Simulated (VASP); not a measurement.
# PtSe2 (R-3m) in VASP: G0W0 quasiparticle levels with PBE

Aim: the G0W0 quasiparticle levels of PtSe2 with PBE.

All numbers are computed with VASP 6.6.1; they aren't measurements. Logs are shortened: lines on timing, memory, paths and dates and some standing lists are left out, and cuts for length are marked.

### 1 The cell of the first run

It takes space group R-3m (No. 166, trigonal). The conventional cell has a = 3.691 Å, b = 3.691 Å, c = 17.282 Å, α = 90.00°, β = 90.00°, γ = 120.00°. Pt (site symmetry -3m) has 6 Se at 2.51 Å within 3.3 Å. Se (site symmetry 3m) has 3 Pt at 2.51 Å and 3 Se at 3.40 Å within 3.4 Å.

### 2 G0W0 quasiparticle levels, PBE

POSCAR

```
PtSe2
1.0
    1.8457016919      1.0656163687      5.7607123393
   -1.8457016919      1.0656163687      5.7607123393
    0.0000000000     -2.1312327373      5.7607123393
Pt Se
1 2
Direct
    0.0000000000      0.0000000000      0.0000000000
    0.2567812155      0.2567812155      0.2567812155
    0.7432187845      0.7432187845      0.7432187845
```

INCAR.step1

```
SYSTEM = PtSe2
ALGO = Normal
EDIFF = 1E-8
ENCUT = 500
GGA = PE
ISMEAR = 0
LASPH = .True.
LCHARG = .False.
LREAL = .False.
LWAVE = .True.
NELM = 60
PREC = Accurate
SIGMA = 0.01
```

INCAR.step2

```
SYSTEM = PtSe2
ALGO = Exact
EDIFF = 1E-8
ENCUT = 500
GGA = PE
ISMEAR = 0
ISTART = 1
LASPH = .True.
LCHARG = .False.
LOPTICS = .True.
LREAL = .False.
LWAVE = .True.
NBANDS = 101
NELM = 1
PREC = Accurate
SIGMA = 0.01
```

INCAR.step3

```
SYSTEM = PtSe2
ALGO = EVGW0
EDIFF = 1E-8
ENCUT = 500
ENCUTGW = 150.0
GGA = PE
ISMEAR = 0
ISTART = 1
LASPH = .True.
LCHARG = .False.
LREAL = .False.
LWAVE = .False.
NBANDS = 101
NBANDSGW = 19
NELMGW = 1
NOMEGA = 48
PREC = Accurate
PRECFOCK = Fast
SIGMA = 0.01
```

KPOINTS

```
k-points
0
Gamma
  6 6 6
  0 0 0
```

Potentials or basis: VASP PAW PBE potentials, release 64 (Pt_GW, Se_GW).

Run with:

```bash
cat potpaw_PBE.64/Pt_GW/POTCAR potpaw_PBE.64/Se_GW/POTCAR > POTCAR
cp INCAR.step1 INCAR
mpirun -np 1 vasp_std > vasp.out
cp INCAR.step2 INCAR
mpirun -np 1 vasp_std > vasp.out
cp INCAR.step3 INCAR
mpirun -np 1 vasp_std > vasp.out
```

OUTCAR:

```text
SYSTEM = PtSe2
   EDIFF = 1E-8
   ENCUT = 500
   ENCUTGW = 150.0
   GGA = PE
   ISMEAR = 0
   ISTART = 1
   LASPH = .True.
   LREAL = .False.
   NELMGW = 1
   PREC = Accurate
   PRECFOCK = Fast

 ion  position               nearest neighbor table
   1  0.000  0.000  0.000-   3 2.51   2 2.51   3 2.51   3 2.51   2 2.51   2 2.51
   2  0.257  0.257  0.257-   1 2.51   1 2.51   1 2.51
   3  0.743  0.743  0.743-   1 2.51   1 2.51   1 2.51

  LATTYP: Found a trigonal (rhomboedric) cell.
 ALAT       =     6.1423089825
 COS(alpha) =     0.8194116635

  Lattice vectors:

 A1 = (   1.8457016919,   1.0656163687,   5.7607123393)
 A2 = (  -1.8457016919,   1.0656163687,   5.7607123393)
 A3 = (   0.0000000000,  -2.1312327373,   5.7607123393)

Analysis of symmetry for initial positions (statically):
=====================================================================
 Subroutine PRICEL returns:
 Original cell was already a primitive cell.

 Routine SETGRP: Setting up the symmetry group for a
 trigonal (rhombohedral) supercell.

 Subroutine GETGRP returns: Found 12 space group operations
 (whereof 12 operations were pure point group operations)
 out of a pool of 12 trial point group operations.

The static configuration has the point symmetry D_3d.

Analysis of symmetry for dynamics (positions and initial velocities):
=====================================================================
 Subroutine PRICEL returns:
 Original cell was already a primitive cell.

 Routine SETGRP: Setting up the symmetry group for a
 trigonal (rhombohedral) supercell.

 Subroutine GETGRP returns: Found 12 space group operations
 (whereof 12 operations were pure point group operations)
 out of a pool of 12 trial point group operations.

The dynamic configuration has the point symmetry D_3d.

 Subroutine INISYM returns: Found 12 space group operations
 (whereof 12 operations are pure point group operations),
 and found     1 'primitive' translations

----------------------------------------------------------------------------------------

                                     Primitive cell

  volume of cell :      67.9814

  direct lattice vectors                    reciprocal lattice vectors
     1.845701692  1.065616369  5.760712339     0.270899681  0.156404004  0.057863214
    -1.845701692  1.065616369  5.760712339    -0.270899681  0.156404004  0.057863214
     0.000000000 -2.131232737  5.760712339     0.000000000 -0.312808008  0.057863214

  length of vectors
     6.142308983  6.142308983  6.142308983     0.318114761  0.318114761  0.318114761

  position of ions in fractional coordinates (direct lattice)
     0.000000000  0.000000000  0.000000000
     0.256781215  0.256781215  0.256781215
     0.743218785  0.743218785  0.743218785

  ion indices of the primitive-cell ions
   primitive index   ion index
                 1           1
                 2           2
                 3           3

----------------------------------------------------------------------------------------

 KPOINTS: k-points

Automatic generation of k-mesh.
 Grid dimensions read from file:
 generate k-points for:    6    6    6

 Generating k-lattice:

  Cartesian coordinates                     Fractional coordinates (reciprocal lattice)
     0.045149947  0.026067334  0.009643869     0.166666667  0.000000000  0.000000000
    -0.045149947  0.026067334  0.009643869     0.000000000  0.166666667  0.000000000
     0.000000000 -0.052134668  0.009643869    -0.000000000 -0.000000000  0.166666667

  Length of vectors
     0.053019127  0.053019127  0.053019127

  Shift w.r.t. Gamma in fractional coordinates (k-lattice)
     0.000000000  0.000000000  0.000000000

 Subroutine IBZKPT returns following result:
 ===========================================

 Found     32 irreducible k-points:

 Following reciprocal coordinates:
            Coordinates               Weight
  0.000000  0.000000  0.000000      1.000000
  0.166667 -0.000000 -0.000000      6.000000
  0.333333 -0.000000 -0.000000      6.000000
  0.500000  0.000000 -0.000000      3.000000
  0.166667  0.166667 -0.000000      6.000000
  0.333333  0.166667 -0.000000     12.000000
[... 16 lines left out ...]
  0.500000  0.500000  0.166667      6.000000
 -0.333333  0.500000  0.166667     12.000000
 [... further k-points ...]
   k-points           NKPTS =     32   k-points in BZ     NKDIM =    216   number of bands    NBANDS=    101
   number of dos      NEDOS =    301   number of ions     NIONS =      3
   total plane-waves  NPLWV = 110592
   dimension x,y,z NGX =    48 NGY =   48 NGZ =   48
   dimension x,y,z NGXF=    96 NGYF=   96 NGZF=   96
   ions per type =               1   2
   NGX,Y,Z   is equivalent  to a cutoff of  12.99, 12.99, 12.99 a.u.
   NGXF,Y,Z  is equivalent  to a cutoff of  25.98, 25.98, 25.98 a.u.
 SYSTEM =  PtSe2
   PREC   = accura    normal or accurate (medium, high low for compatibility)
   ISTART =      1    job   : 0-new  1-cont  2-samecut
   ICHARG =      0    charge: 1-file 2-atom 10-const
   ISPIN  =      1    spin polarized calculation?
   LNONCOLLINEAR =      F non collinear calculations
   LSORBIT =      F    spin-orbit coupling
   LASPH  =      T    aspherical Exc in radial PAW
   ENCUT  =  500.0 eV  36.75 Ry    6.06 a.u.  11.20 11.20 11.20*2*pi/ulx,y,z
   NELM   =     60;   NELMIN=  2; NELMDL=  0     # of ELM steps
   EDIFF  = 0.1E-07   stopping-criterion for ELM
   LREAL  =      F    real-space projection
   EDIFFG = 0.1E-06   stopping-criterion for IOM
   NSW    =      0    number of steps for IOM
   IBRION =     -1    ionic relax: 0-MD 1-quasi-New 2-CG
   NFREE  =      0    steps in history (QN), initial steepest desc. (CG)
   ISIF   =      0    stress and relaxation
   ISYM   =      3    0-nonsym 1-usesym 2-fastsym
   POTIM  = 0.5000    time-step for ionic-motion
   TEBEG  =    0.0;   TEEND  =   0.0 temperature during run
   PSTRESS=    0.0 pullay stress
   NELECT =      22.0000    total number of electrons
   NUPDOWN=      -1.0000    fix difference up-down
   EMIN   =  10.00;   EMAX   =-10.00  energy-range for DOS
   EFERMI =   0.00;   METHOD = LEGACY
   ISMEAR =     0;   SIGMA  =   0.01  broadening in eV -4-tet -1-fermi 0-gaus
   EFERMI_NEDOS =   21; number of points for ismear=-14 and -15
   IALGO  =     38    algorithm
   IMIX   =      4    mixing-type and parameters
     AMIX     =   0.40;   BMIX     =  1.00
     AMIX_MAG =   1.60;   BMIX_MAG =  1.00
  volume/ion in A,a.u.               =      22.66       152.92
  Fermi-wavevector in a.u.,A,eV,Ry     =   1.123964  2.123984 17.188177  1.263295
  Thomas-Fermi vector in A             =   2.260633
   LORBIT       =      0    0 simple, 1 ext, 2 COOP (PROOUT), +10 PAW based schemes
   GGA     = PE    functional components
   LHFCALC =     T    Hartree Fock is set to
   PRECFOCK=fast      Normal, Fast or Accurate (Low or Medium for compatibility)
   ENCUT4O =  -1.0   cutoff for four orbital integrals eV
   NKREDX  =     1    reduce k-point grid by
   NKREDY  =     1    reduce k-point grid by
   NKREDZ  =     1    reduce k-point grid by
   AEXX    =    1.0000 exact exchange contribution
   HFSCREEN=    0.0000 screening length (either q_TF or 0.3 A-1)
   HFSCREENC=   0.0000 screening length for correlation (either q_TF or 0.3 A-1)
   ENCUTFOCK=  -1.0 apply spherical cutoff to Coloumb kernel
   IVDW    =     0    specifies the selected vdW correction
   LEPSILON=     F    determine dielectric tensor
   LRPA    =     F    only Hartree local field effects (RPA)
   LRPAFORCE           =     F    calculate RPA forces
   ENCUTGW             = 150.0    cutoff for response function in eV
   ENCUTGWSOFT         = 120.0    soft cutoff for Coulomb kernel in GW response function in eV
   ENCUTLF             =  -1.0    cutoff for local field effects
   NELMGW              =     1    number of iterations in solving QP/BSE equation
   NELMHF              =     1    number of iterations in the inner HF iteration
   NKREDLFX            =     1    NKREDLFY  =   1   NKREDLFZ  =   1
 non-spin polarized calculation
 Gauss-broadening in eV      SIGMA  =   0.01
  energy-cutoff  :      500.00
  volume of cell :       67.98
 maximum number of plane-waves:      1743
 NGX is ok and might be reduce to    48
  NGX = 24; NGY = 24; NGZ = 24
   NGX = 23   NGY = 23   NGZ = 23
 maximum number of plane-waves:       300

 QP shifts <psi_nk| G(iteration)W_0 |psi_nk>: iteration 1
 for sc-GW calculations column KS-energies equals QP-energies in previous step
 and V_xc(KS)=  KS-energies - (<T + V_ion + V_H > + <T+V_H+V_ion>^1  + <V_x>^1)

 k-point   1 :       0.0000    0.0000    0.0000
  band No.  KS-energies  QP-energies   sigma(KS)   V_xc(KS)     V^pw_x(r,r')   Z            occupation Imag(sigma)

      1      -9.9927     -10.0202     -12.4393     -12.3966     -20.0193       0.6435       2.0000       1.4391
      2      -7.8986      -8.0458     -13.2112     -12.9870     -19.6729       0.6565       2.0000       1.0218
      3      -1.4886      -1.8556     -11.7970     -11.2772     -16.4458       0.7061       2.0000       0.7160
      4      -0.9214      -1.1526     -12.9402     -12.6089     -17.0759       0.6980       2.0000       0.4427
      5      -0.9214      -1.1526     -12.9402     -12.6089     -17.0759       0.6980       2.0000       0.4427
      6       1.3234       1.0389     -13.1993     -12.7882     -17.8952       0.6919       2.0000       0.2747
[... 11 lines left out ...]
     18      15.6807      16.0905      -9.7323     -10.2573      -4.4554       0.7806       0.0000      -0.5050
     19      16.0503      16.2815      -9.5449      -9.8413      -4.5588       0.7799       0.0000      -0.4332

 k-point   2 :       0.1667   -0.0000   -0.0000
  band No.  KS-energies  QP-energies   sigma(KS)   V_xc(KS)     V^pw_x(r,r')   Z            occupation Imag(sigma)

      1      -9.6889      -9.7420     -12.5484     -12.4649     -19.9578       0.6361       2.0000       1.3441
      2      -7.9519      -8.0803     -13.2247     -13.0279     -19.7515       0.6522       2.0000       1.0219
      3      -1.1781      -1.5332     -11.9849     -11.4853     -16.4837       0.7106       2.0000       0.6470
      4      -0.8186      -1.1013     -12.6571     -12.2573     -16.7904       0.7070       2.0000       0.4720
      5      -0.7586      -0.9863     -12.9586     -12.6340     -16.9713       0.7016       2.0000       0.4292
      6       0.8484       0.5723     -12.9038     -12.5096     -17.1536       0.7004       2.0000       0.3096
[... 11 lines left out ...]
     18      14.3405      14.4796      -9.0087      -9.1895      -4.1725       0.7696       0.0000      -0.2760
     19      15.4783      15.6654      -9.2197      -9.4619      -3.9840       0.7726       0.0000      -0.4075
[... 465 lines left out ...]
      2      -8.2301      -8.3379     -13.1164     -12.9485     -19.8422       0.6420       2.0000       1.0776
      3      -1.3337      -1.6881     -12.0950     -11.5991     -16.3978       0.7147       2.0000       0.5877
      4      -0.6444      -0.9860     -12.2290     -11.7611     -15.9687       0.7302       2.0000       0.5211
      5      -0.4873      -0.7000     -12.9887     -12.6873     -16.8683       0.7058       2.0000       0.4058
      6       0.5143       0.2013     -12.6577     -12.2103     -17.0906       0.6996       2.0000       0.3636
[... 11 lines left out ...]
     18      14.0508      14.2261      -9.0863      -9.3116      -4.1291       0.7779       0.0000      -0.3743
     19      15.1325      15.5076      -9.7713     -10.2511      -4.4899       0.7819       0.0000      -0.4615

 k-point  24 :      -0.3333    0.5000    0.1667
  band No.  KS-energies  QP-energies   sigma(KS)   V_xc(KS)     V^pw_x(r,r')   Z            occupation Imag(sigma)

      1      -8.3812      -8.4887     -13.1409     -12.9738     -19.8815       0.6434       2.0000       1.0488
      2      -8.2258      -8.3310     -13.1704     -13.0066     -19.8821       0.6426       2.0000       1.0580
      3      -1.6273      -1.9891     -12.0198     -11.5152     -16.2428       0.7171       2.0000       0.6202
      4      -0.6811      -1.0168     -12.3267     -11.8553     -16.3068       0.7120       2.0000       0.4497
      5      -0.1892      -0.4807     -12.4994     -12.0961     -16.2129       0.7227       2.0000       0.4443
      6       0.5404       0.2405     -12.4636     -12.0469     -15.9763       0.7198       2.0000       0.3594
[... 11 lines left out ...]
     18      14.7365      15.0953      -9.8511     -10.3086      -4.6607       0.7844       0.0000      -0.4749
     19      15.4178      15.7709      -9.9391     -10.3972      -4.6952       0.7705       0.0000      -0.4056

 [... further k-points ...]
```

It took 1.9 h on 1 thread of Intel Xeon Platinum 8259CL at 2.50GHz (Skylake/Cascade Lake), shared host; peak memory 2 GiB.

What came out:

```yaml
Quasiparticle_gap: 1.11 eV
Least_direct_quasiparticle_gap: 1.50 eV
Band_gap_of_the_starting_levels_on_the_mesh: 0.69 eV
Least_direct_gap_of_the_starting_levels_on_the_mesh: 1.00 eV
```

Caveat: screening cutoff and mesh are small and nothing is extrapolated, so the quasiparticle values aren't converged; spin-orbit coupling is left out, which moves the levels of the heavy elements.

A second look at the settings:

There is a warning in the output of the VASP run above:

```
Automatic setting of frequency mesh for GW failed. Frequency mesh
properly not suitable for determining QP energies. Consider
increasing number of kpoints.
```

The frequency grid, with NOMEGA = 48 and OMEGAMAX left to VASP, is too coarse for a Kohn–Sham gap of 0.69 eV. The warning speaks of k-points, but it appears when OMEGAMAX/NOMEGA is more than about half the Kohn–Sham gap, and a denser frequency grid ends it on the same k mesh.

So the calculation was run again with these lines in the INCAR, all else as before:

```
NOMEGA = 96
OMEGAMAX = 30
```

The warning no longer appears. A third run, with NOMEGA = 192, tests whether that is enough.

|  | first run | second run | third run |
| --- | --- | --- | --- |
| quasiparticle gap (eV) | 1.11 | 1.11 | 1.09 |
| least direct quasiparticle gap (eV) | 1.50 | 1.49 | 1.47 |

Here the coarse grid did little harm: the three values of the gap lie within 0.02 eV, and those of the direct gap within 0.03 eV. That could only be known by checking. The k mesh, the bands and the response cutoff are unchanged, so this says nothing about their convergence.

All runs used VASP 6.6.1, the later ones in a build with local bug fixes that don't change this comparison. The second took 67 min on one core of an Intel Xeon 6975P-C, on a shared host.
